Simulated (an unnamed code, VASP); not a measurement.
# HfO2 in two plane-wave programs

One calculation is typed for both programs; each brings its own data sets. How far apart do they land? The cell is taken from a series of runs on this material, whose earlier steps may have relaxed, scaled, displaced or heated it; both programs get it as it stands.

Main program and level: unnamed code; plane waves, with VASP 6.6.1 beside it; LDA.

## Step 1: Set-up

The cell holds 3 atoms: 1 Hf and 2 O. Cell: a = 3.196 Å, b = 3.196 Å, c = 28.308 Å, α = 90.0°, β = 90.0°, γ = 120.0°. Vacuum lies along c.

## Step 2: unnamed code: zone-centre phonons, LDA

The unnamed code runs on its default PAW (the set named soft_2) files.

Second derivatives magnify differences that forces hide, and they need a tight electronic threshold.

input.yaml

```yaml
crystal:
  lattice:
    - [3.1956789448, 0.0, 0.0]
    - [-1.5978394724, 2.7675391486, 0.0]
    - [0.0, 0.0, 28.308]
  atoms:
    - { symbol: Hf, position: [0.0, 0.0, 0.3532570298] }
    - { symbol: O, position: [0.3333333333, 0.6666666667, 0.3869696237] }
    - { symbol: O, position: [0.6666666667, 0.3333333333, 0.3195444359] }
  periodic: [true, true, false]
kpoints:
  mp_grid: { grid: [9, 9, 1] }
hamiltonian:
  xc: lda
scf:
  occupations: { method: fixed }
output:
  eigenvalues: true
phonons:
  method: dfpt
  dielectric: true
```

Started as:

```bash
> dft run input.yaml --threads 2 --pin off --max-ram 5120MiB --backend cpu --events-out ev --progress --plain --runs-dir out
```

Numbers of over 12 decimals in the logs are rounded to 6 here.

Log:

```text
Warning: phonons.dielectric: true without phonons.rigid_motions: the static dielectric tensor ε⁰ will be withheld (ε∞, Z* and the rows of modes are given); for a crystal or a slab, whose only rigid motions are the translations, set phonons.rigid_motions: translations
Warning: crystal.symmetry: narrowed to the stabiliser of the run's FFT grids — unitary ops 12 → 6. A phonons.method: dfpt run fills in the rows of the dynamical matrix that it does not solve by its symmetry operations, which is exact only for operations that map its FFT grids onto themselves: filled in by any other, the frequencies could depend on the order in which like atoms are typed, or, by more than the grids' own error, on where the crystal sits among the grids' points. Excluded: 6 operations. The run can therefore solve more perturbations, solve them on more k-points, or both, and cost more. [rest of the remark cut]
Engine: dft, aarch64-unknown-linux-gnu
Pseudopotentials: kind: paw
Pseudopotential: Hf, paw, valence charge 26, recommended cutoff 420 eV (normal), Hf.paw
Pseudopotential: O, paw, valence charge 6, recommended cutoff 420 eV (normal), O.paw
Functional definition: SPW92
  exchange = slater_x
  correlation = pw_c
Crystal: 3 atoms, lattice volume = 250.361 Å³
Basis set: ecut = 420 eV, 4931 PW (Γ), exchange–correlation on 48×48×384 points (8 copies of the dense FFT grid, shifted against one another)
Bands: 23, of which v1, the nominal top of the filled ones, is band 19 counted from 1 (18 counted from 0)
Symmetry: 12 space group operations
k-points: 25 of 81 (irreducible under 2 space group operations, time reversal used)
Non-local potential: Hf, projectors of the file, l = 0: 3, l = 1: 2, l = 2: 2, l = 3: 3
Non-local potential: O, projectors of the file, l = 0: 2, l = 1: 2, l = 2: 1
PAW form: soft (Blöchl's): semilocal exchange-correlation on the pseudo side does not see the compensation charge
PAW frozen core: Hf, regenerated for the run's functional, and the local potential with it (the file was generated under x = pbe(κ = 0.804, μ = 0.219515), c = pbe(β = 0.066725))
PAW frozen core: O, regenerated for the run's functional, and the local potential with it (the file was generated under x = pbe(κ = 0.804, μ = 0.219515), c = pbe(β = 0.066725))
PAW one-centre angular grid: Hf, 590 points (default); XC on 64 Gauss nodes
PAW one-centre angular grid: O, 110 points (default); XC on 64 Gauss nodes
Initial density: superposition of atomic densities (neutral atoms: chi_scale 0, normalization atom), corrected by the library's trained network
Initial wavefunctions: pseudopotential atomic-orbital guess
Functional: x = slater, c = lda
SCF iter   1: F=—  HF=-16592.173953 eV  |F-HF|=—  |Δ(HF+E_count)|=         —  Δρ=8.09e-3  dr2=1.69e-1  ethr=1.77e-3  ⟨swp⟩=6.9  Hψ=3207  notcnv=0  defer=49
preconditioner: auto → none  [insulator: Δε(μ)=4.682 eV  Ē_g=17.693 eV  n_scr=16 (ndim 8)  ℏωp=14.1 eV  f_vac=0.831  ε∞_Penn≈1.6]
SCF iter   2: F=—  HF=-16592.160931 eV  |F-HF|=—  |Δ(HF+E_count)|=   1.30e-2  Δρ=6.99e-3  dr2=9.94e-2  ethr=4.44e-4  ⟨swp⟩=4.1  Hψ=1524  notcnv=0  defer=49
SCF iter   3: F=—  HF=-16592.134717 eV  |F-HF|=—  |Δ(HF+E_count)|=   2.62e-2  Δρ=8.65e-4  dr2=9.01e-4  ethr=2.62e-4  ⟨swp⟩=2.9  Hψ=1242  notcnv=0  defer=49
SCF iter   4: F=—  HF=-16592.134963 eV  |F-HF|=—  |Δ(HF+E_count)|=   2.46e-4  Δρ=1.48e-4  dr2=2.13e-5  ethr=2.37e-6  ⟨swp⟩=3.6  Hψ=1507  notcnv=0  defer=49
SCF iter   5: F=—  HF=-16592.135000 eV  |F-HF|=—  |Δ(HF+E_count)|=   3.71e-5  Δρ=5.15e-5  dr2=3.44e-6  ethr=5.61e-8  ⟨swp⟩=3.8  Hψ=1484  notcnv=0  defer=50
SCF iter   6: F=—  HF=-16592.135006 eV  |F-HF|=—  |Δ(HF+E_count)|=   6.69e-6  Δρ=2.20e-5  dr2=1.18e-6  ethr=9.06e-9  ⟨swp⟩=3.0  Hψ=1290  notcnv=0  defer=49
SCF iter   7: F=—  HF=-16592.135006 eV  |F-HF|=—  |Δ(HF+E_count)|=   4.24e-7  Δρ=4.72e-6  dr2=6.42e-8  ethr=3.12e-9  ⟨swp⟩=3.1  Hψ=1306  notcnv=0  defer=49
SCF iter   8: F=—  HF=-16592.135006 eV  |F-HF|=—  |Δ(HF+E_count)|=   1.16e-8  Δρ=2.04e-6  dr2=1.02e-8  ethr=1.69e-10  ⟨swp⟩=3.6  Hψ=1276  notcnv=0  defer=49
SCF iter   9: F=-16592.135006 eV  HF=-16592.135006 eV  |F-HF|=1.82e-10  |Δ(HF+E_count)|=   3.67e-9  Δρ=2.52e-7  dr2=9.62e-11  ethr=1.00e-12  ⟨swp⟩=22.8  Hψ=7056  notcnv=0
SCF 1 converged in 9 iterations: F = -16592.135006 eV  dr2 = 9.62e-11
  greatest PAW one-centre occupation: 0.999 electrons in one spin orbital (limit 2), on the Hf atom at site 0 (counted from 0), in its partial waves of l = 3
NSCF: frozen V_eff on 2 k-points
DFPT response loops at Γ: preconditioner auto → none (the input reference at scf.mixing.eps_inf says where Resta's filter doesn't serve); β = 0.50; Broyden in place of MSR1
SCF converged after 9 iterations
Free energy (F): -16592.135006 eV
Harris-Foulkes:  -16592.135006 eV  (|F-HF|=1.82e-10)
Internal energy: -16592.135006 eV  (E = F + TS)
E sigma→0 (E₀):  -16592.135006 eV
Fermi energy:    -8.218111 eV
--- Per-component energies (eV) ---
  E_band       = -824.711775
  E_kinetic    = 771.349290
  E_local      = -98297.072958  (includes V_loc(G=0)·N_el)
  E_nonlocal   = -1130.951145
  E_hartree    = 48471.706613
  E_xc         = -442.146640
  E_vxc        = -452.544421  (∫ρ·V_xc dr)
  E_paw        = -6980.548844  (= ΣΔE_a)
  E_vpaw       = 1341.088378  (= ΣTr[D̂ρ^β])
  E_aug_tail   = 0.005056  (compensation charges beyond the density's cutoff)
  E_ewald      = 41012.872537
  E_core_change = 2.651086  (= ΣΔE_core)
  E_smearing   = -0.000000  (= −TS)
  E_closure    = 0.000000  (closes the sum)
  Σ components = -16592.135006   (vs F -16592.135006, Δ=0.00e0)
--- Band table (eV; the first three rows and the last of 25) ---
  k-point 0: bands = [... 15 lower, -11.6142, -8.8860, -8.3785, -8.3785, -3.0155, -3.0155, -2.5386, -0.5969]
  k-point 1: bands = [... 15 lower, -11.4568, -8.9599, -8.6530, -8.5685, -3.0346, -2.7057, -2.1823, -0.5005]
  k-point 2: bands = [... 15 lower, -11.1230, -9.8348, -8.9376, -8.3410, -3.1181, -2.0083, -1.7309, -0.2926]
  k-point 24: bands = [... 15 lower, -10.7497, -9.6647, -9.5640, -8.3383, -2.6915, -2.2363, -1.3495, 1.1472]
--- Phonons (Γ-DFPT): 6 representative perturbations + reference, on 25 of 81 k-points (Σ response iterations 26) ---
  ASR residual: 3.100e-4 → 0.000e0 eV/Å²; symmetrization residual: 2.753e-5 eV/Å²
  The last average, over the group as it would stand without the narrowing to the FFT grids, took up to 3.788e-7 eV/Å² of the zone centre's force constants
  ASR residual per site (eV/Å²): 3.10e-4 1.46e-4 1.46e-4
  Γ frequencies (cm⁻¹): 0.00 0.00 0.00 292.15 292.15 538.07 538.07 541.08 561.46
  ε∞ (high-frequency dielectric tensor):
        1.627752     0.000000     0.000000
        0.000000     1.627752    -0.000000
        0.000000    -0.000000     1.103659
  α∞ (the layer's polarisability for a field applied outside it; Å, Gaussian; ε∞ is over the cell's 28.308 Å):
        1.414124     0.000000     0.000000
        0.000000     1.414124    -0.000000
        0.000000    -0.000000     0.233510
  ε⁰ (static dielectric tensor): not given — the deck does not say what the cell's rigid motions are, and on a molecule in a box or a wire the rigid rotations would enter the sum over the modes at Γ. For a crystal or a slab, whose only rigid motions are the translations, set phonons.rigid_motions: translations.
  Born effective charges Z* (e; rows j = field, columns β = displacement):
    site 0:
         6.15347    0.00000   -0.00000
         0.00000    6.15347   -0.00000
         0.00000    0.00000    0.90263
    site 1:
        -3.07674    0.00000    0.00000
         0.00000   -3.07674    0.00000
        -0.00000   -0.00000   -0.45132
    site 2:
        -3.07674    0.00000    0.00000
         0.00000   -3.07674    0.00000
        -0.00000   -0.00000   -0.45132
  Z* charge neutrality: 5.670e-5 e pre-enforcement
  k-mesh period / interband length: 28.8 Å / 1.34 Å = 21.54 at k = (0.0000, 0.0000, 0.0000), direct gap 5.363 eV — 14 or more, which is no proof of convergence; an axis of the mesh has one division: compare the results on two meshes, or along an axis of vacuum in a longer cell
  optical modes at Γ without the LO–TO term, one row a degenerate level:
      ω (cm⁻¹)  modes    IR ((D/Å)²/amu)
        292.15      2            64.3909
        538.07      2             0.0000
        541.08      1             0.6927
        561.46      1             0.0000
```

Wall time 64 s (2 threads of Arm Neoverse V2, shared host); peak memory 0.9 GiB.

(Continued in part 2 of 3.)

[Lines on the potential files, build, host, timing and source positions are cut from VASP's logs without a mark.]

[Logs are printed without paths, hosts, clocks, repeated set-up lines and the standing remarks that a program may print on its own settings, such as how far it seeks lower states.]

[Hosts, paths, dates, database ids (printed as entryN), source tags and the programs' standing remarks are cut or masked in the printed files.]

[VASP runs that did not converge can be left out without a line of their own.]
